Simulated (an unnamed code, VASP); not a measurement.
**W3N4: VASP beside the unnamed code**

```xyz
7
Lattice="7.7895 0.0000 0.0000 0.0000 7.7895 0.0000 0.0000 0.0000 7.7895" Properties=species:S:1:pos:R:3 pbc="T T T"
W     3.8947    3.8947    0.0000
W     0.0000    3.8947    3.8947
W     3.8947    0.0000    3.8947
N     3.8947    3.8947    3.8947
N     3.8947    0.0000    0.0000
N     0.0000    3.8947    0.0000
N     0.0000    0.0000    3.8947
```

Alike in both runs: task single point; functional PBE; k mesh 4 × 4 × 4; occupations gaussian, width 0.1 eV; no spin polarisation.

```csv
,VASP,unnamed code
version,VASP 6.6.1,unnamed code
potentials or method,"VASP PAW PBE potentials, release 64 (W_sv, N), cutoff 520 eV","scalar-relativistic, plane waves, PAW"
valence electrons in the cell,62,62
```

|  | VASP | unnamed code | unnamed code less VASP |
| --- | --- | --- | --- |
| gap on the k mesh at the Fermi level (eV) | none | none | - |
| pressure (GPa) | -5.7 | -5.7 | +0.01 |

A gap of «none» marks a metal or a gap that the smearing closes. The functional is the same, so the differences come from potentials, cutoffs and numerics.

Neither program's run includes spin-orbit coupling.

Run times:

- unnamed code: 32 s of wall time on 2 threads of an Arm Neoverse N1, started by `dft run input.yaml --threads 2 --pin off --max-ram 5120MiB --backend cpu --events-out ev --progress --plain --runs-dir out`.

Each time is that of a single run on a host shared with other jobs, which can slow it. A run may also have computed things that aren't shown. The unnamed code was a development build. These times show the scale of the cost.

A second look at the settings:

The output of the VASP run above holds a warning:

```
Your highest band is occupied at some k-points! Unless you are
performing a calculation for an insulator or semiconductor, without
unoccupied bands, you have included TOO FEW BANDS!! Please increase
the parameter NBANDS in file INCAR to ensure that the highest band
is unoccupied at all k-points. It is always recommended to include
a few unoccupied bands to accelerate the convergence of
molecular-dynamics runs (even for insulators or semiconductors),
since the presence of unoccupied bands improves wavefunction
prediction and helps to suppress 'band-crossings'.
```

With 40 bands the highest one wasn't always empty. A run without an empty band can't tell whether further states should be occupied, and if they should, its results are off.

The run was repeated with this line in the INCAR, all else as before:

```
NBANDS = 56
```

The warning no longer appears.

|  | first run | second run |
| --- | --- | --- |
| pressure (GPa) | -5.68 | -5.68 |

Here the values hardly move, which could only be known by checking.

Both runs used VASP 6.6.1, the later one in a build with local bug fixes.
